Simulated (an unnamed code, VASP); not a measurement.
# Cross-check of WO2 between VASP and the unnamed code

Wanted: the spread between two codes on one cell, functional and k mesh. The cell is taken from a series of runs on this material, whose earlier steps may have relaxed, scaled, displaced or heated it; both programs get it as it stands.

Program: the unnamed code. Level of theory: plane waves, with VASP 6.6.1 beside it; LDA. Results are calculated unless marked as measured.

### Step 1. The structure

The cell holds 3 atoms: 1 W and 2 O. Cell: a = 2.793 Å, b = 2.898 Å, c = 28.700 Å, α = 90.0°, β = 90.0°, γ = 118.8°. Vacuum lies along c.

### Step 2. The unnamed code: zone-centre phonons, LDA, pair 1

The unnamed code runs on its PAW soft_1 files.

Second derivatives magnify differences that forces hide, and they need a tight electronic threshold.

Input file input.yaml:

```yaml
crystal:
  lattice:
    - [2.7927259918, 0.0, 0.0]
    - [-1.3963629959, 2.5395002372, 0.0]
    - [0.0, 0.0, 28.7]
  atoms:
    - { symbol: W, position: [0.3342372901, 0.6684745801, 0.3484320557] }
    - { symbol: O, position: [0.6662146883, 0.3324293766, 0.3901505354] }
    - { symbol: O, position: [0.6662146883, 0.3324293766, 0.3067135761] }
  periodic: [true, true, false]
kpoints:
  mp_grid: { grid: [12, 12, 1] }
hamiltonian:
  xc: lda
  pseudopotentials: { kind: paw, paw: { folder: soft_1 }, xc_functional: pbe }
scf:
  occupations: { method: fixed }
output:
  eigenvalues: true
phonons:
  method: dfpt
```

Started as:

```console
> dft run input.yaml --threads 4 --pin off --max-ram 16384MiB --backend cpu --events-out ev --progress --plain --runs-dir out
```

Numbers of over 12 decimals in the logs are rounded to 6 here.

The program printed:

```text
Warning: crystal.symmetry: narrowed to the stabiliser of the run's FFT grids — unitary ops 4 → 2. A phonons.method: dfpt run fills in the rows of the dynamical matrix that it does not solve by its symmetry operations, which is exact only for operations that map its FFT grids onto themselves: filled in by any other, the frequencies could depend on the order in which like atoms are typed, or, by more than the grids' own error, on where the crystal sits among the grids' points. Excluded: 2 operations. The run can therefore solve more perturbations, solve them on more k-points, or both, and cost more. [rest of the remark cut]
Engine: dft, aarch64-unknown-linux-gnu
Pseudopotentials: kind: paw
Pseudopotential: W, paw, valence charge 14, recommended cutoff 420 eV (normal), soft_1/W.paw
Pseudopotential: O, paw, valence charge 6, recommended cutoff 420 eV (normal), soft_1/O.paw
Functional definition: SPW92
  exchange = slater_x
  correlation = pw_c
Crystal: 3 atoms, lattice volume = 203.544 Å³
Basis set: ecut = 420 eV, 3971 PW (Γ), exchange–correlation on 40×40×384 points (8 copies of the dense FFT grid, shifted against one another)
Bands: 17, of which v1, the nominal top of the filled ones, is band 13 counted from 1 (12 counted from 0)
Symmetry: 4 space group operations
k-points: 43 of 144 (irreducible under 2 space group operations, time reversal used)
Non-local potential: W, projectors of the file, l = 0: 3, l = 1: 2, l = 2: 2, l = 3: 1
Non-local potential: O, projectors of the file, l = 0: 2, l = 1: 2, l = 2: 1
PAW form: soft (Blöchl's): semilocal exchange-correlation on the pseudo side does not see the compensation charge
PAW frozen core: W, regenerated for the run's functional, and the local potential with it (the file was generated under x = pbe(κ = 0.804, μ = 0.219515), c = pbe(β = 0.066725))
PAW frozen core: O, regenerated for the run's functional, and the local potential with it (the file was generated under x = pbe(κ = 0.804, μ = 0.219515), c = pbe(β = 0.066725))
PAW one-centre angular grid: W, 590 points (default); XC on 64 Gauss nodes
PAW one-centre angular grid: O, 110 points (default); XC on 64 Gauss nodes
Initial density: superposition of atomic densities (neutral atoms: chi_scale 0, normalization atom)
Initial wavefunctions: pseudopotential atomic-orbital guess
Functional: x = slater, c = lda
SCF iter   1: F=—  HF=-11244.361056 eV  |F-HF|=—  |Δ(HF+E_count)|=         —  Δρ=6.67e-2  dr2=9.79e0  ethr=3.10e-3  ⟨swp⟩=7.8  Hψ=5082  notcnv=0  defer=70
preconditioner: auto → none  [insulator: Δε(μ)=1.458 eV  Ē_g=13.291 eV  n_scr=16 (ndim 8)  ℏωp=11.0 eV  f_vac=0.801  ε∞_Penn≈1.7]
SCF iter   2: F=—  HF=-11244.612674 eV  |F-HF|=—  |Δ(HF+E_count)|=   2.52e-1  Δρ=8.03e-2  dr2=1.42e1  ethr=3.10e-3  ⟨swp⟩=6.5  Hψ=3325  notcnv=0  defer=68
SCF iter   3: F=—  HF=-11242.061984 eV  |F-HF|=—  |Δ(HF+E_count)|=    2.55e0  Δρ=1.38e-2  dr2=1.23e-1  ethr=3.10e-3  ⟨swp⟩=5.4  Hψ=2755  notcnv=0  defer=65
SCF iter   4: F=—  HF=-11242.037165 eV  |F-HF|=—  |Δ(HF+E_count)|=   2.48e-2  Δρ=5.15e-3  dr2=3.36e-2  ethr=4.73e-4  ⟨swp⟩=4.0  Hψ=2000  notcnv=0  defer=80
SCF iter   5: F=—  HF=-11242.030414 eV  |F-HF|=—  |Δ(HF+E_count)|=   6.75e-3  Δρ=1.37e-3  dr2=5.66e-3  ethr=1.29e-4  ⟨swp⟩=3.5  Hψ=1396  notcnv=0  defer=85
SCF iter   6: F=—  HF=-11242.029481 eV  |F-HF|=—  |Δ(HF+E_count)|=   9.33e-4  Δρ=3.78e-4  dr2=1.78e-4  ethr=2.18e-5  ⟨swp⟩=3.8  Hψ=1780  notcnv=0  defer=86
SCF iter   7: F=—  HF=-11242.029447 eV  |F-HF|=—  |Δ(HF+E_count)|=   3.45e-5  Δρ=5.41e-5  dr2=2.26e-6  ethr=6.83e-7  ⟨swp⟩=3.7  Hψ=1791  notcnv=0  defer=86
SCF iter   8: F=—  HF=-11242.029540 eV  |F-HF|=—  |Δ(HF+E_count)|=   9.35e-5  Δρ=1.35e-5  dr2=1.35e-7  ethr=8.70e-9  ⟨swp⟩=3.8  Hψ=1663  notcnv=0  defer=84
SCF iter   9: F=—  HF=-11242.029540 eV  |F-HF|=—  |Δ(HF+E_count)|=   4.42e-8  Δρ=2.23e-6  dr2=6.33e-9  ethr=5.20e-10  ⟨swp⟩=3.7  Hψ=1743  notcnv=0  defer=84
SCF iter  10: F=—  HF=-11242.029540 eV  |F-HF|=—  |Δ(HF+E_count)|=  8.17e-10  Δρ=3.51e-7  dr2=2.90e-10  ethr=2.43e-11  ⟨swp⟩=3.8  Hψ=1722  notcnv=0  defer=84
SCF iter  11: F=-11242.029540 eV  HF=-11242.029540 eV  |F-HF|=7.09e-11  |Δ(HF+E_count)|=  8.00e-11  Δρ=6.87e-8  dr2=7.39e-12  ethr=1.00e-12  ⟨swp⟩=20.0  Hψ=7289  notcnv=0
SCF 1 converged in 11 iterations: F = -11242.029540 eV  dr2 = 7.39e-12
  greatest PAW one-centre occupation: 0.999 electrons in one spin orbital (limit 2), on the W atom at site 0 (counted from 0), in its partial waves of l = 0
DFPT response loops at Γ: preconditioner auto → none (the input reference at scf.mixing.eps_inf says where Resta's filter doesn't serve); β = 0.50; Broyden in place of MSR1
SCF converged after 11 iterations
Free energy (F): -11242.029540 eV
Harris-Foulkes:  -11242.029540 eV  (|F-HF|=7.09e-11)
Internal energy: -11242.029540 eV  (E = F + TS)
E sigma→0 (E₀):  -11242.029540 eV
Fermi energy:    -6.329340 eV
--- Per-component energies (eV) ---
  E_band       = -710.045604
  E_kinetic    = 754.334092
  E_local      = -53867.068809  (includes V_loc(G=0)·N_el)
  E_nonlocal   = 88.423234
  E_hartree    = 26489.539720
  E_xc         = -405.173057
  E_vxc        = -410.584068  (∫ρ·V_xc dr)
  E_paw        = -8626.614331  (= ΣΔE_a)
  E_vpaw       = -254.231304  (= ΣTr[D̂ρ^β])
  E_aug_tail   = 0.001751  (compensation charges beyond the density's cutoff)
  E_ewald      = 24324.050766
  E_core_change = 0.477092  (= ΣΔE_core)
  E_smearing   = -0.000000  (= −TS)
  E_closure    = 0.000000  (closes the sum)
  Σ components = -11242.029540   (vs F -11242.029540, Δ=0.00e0)
--- Band table (eV; the first three rows and the last of 43) ---
  k-point 0: bands = [... 9 lower, -11.4160, -11.1984, -9.9980, -6.3293, -4.7686, -4.1585, -3.9683, -3.9547]
  k-point 1: bands = [... 9 lower, -11.6168, -11.3131, -9.8760, -6.6286, -4.5933, -4.1447, -4.0316, -3.5485]
  k-point 2: bands = [... 9 lower, -12.0162, -11.6036, -9.7350, -7.3539, -4.1566, -4.0829, -4.0628, -3.0012]
  k-point 42: bands = [... 9 lower, -11.7148, -11.4197, -9.8748, -8.7451, -4.2803, -3.0587, -2.4122, -1.4639]
--- Phonons (Γ-DFPT): 9 representative perturbations + reference, on 43 of 144 k-points (Σ response iterations 40) ---
  ASR residual: 8.729e-5 → 0.000e0 eV/Å²; symmetrization residual: 6.198e-6 eV/Å²
  The last average, over the group as it would stand without the narrowing to the FFT grids, took up to 1.719e-6 eV/Å² of the zone centre's force constants
  ASR residual per site (eV/Å²): 8.73e-5 2.76e-5 2.51e-5
  Γ frequencies (cm⁻¹): 0.00 0.00 0.00 458.40 458.43 482.71 489.45 685.51 722.58
  non-analytic LO–TO correction: not included (Born effective charges unavailable; polar crystals: no LO–TO splitting at Γ)
```

The job ended after 31 s (4 threads of Arm Neoverse V2, shared host; peak memory 0.75 GiB).

[end of part 1 of 3]

[Lines on the potential files, build, host, timing and source positions are cut from VASP's logs without a mark.]

[Logs are printed without paths, hosts, clocks, repeated set-up lines and the standing remarks that a program may print on its own settings, such as how far it seeks lower states.]

[Hosts, paths, dates, database ids (printed as entryN), source tags and the programs' standing remarks are cut or masked in the printed files.]

[VASP runs that did not converge can be left out without a line of their own.]
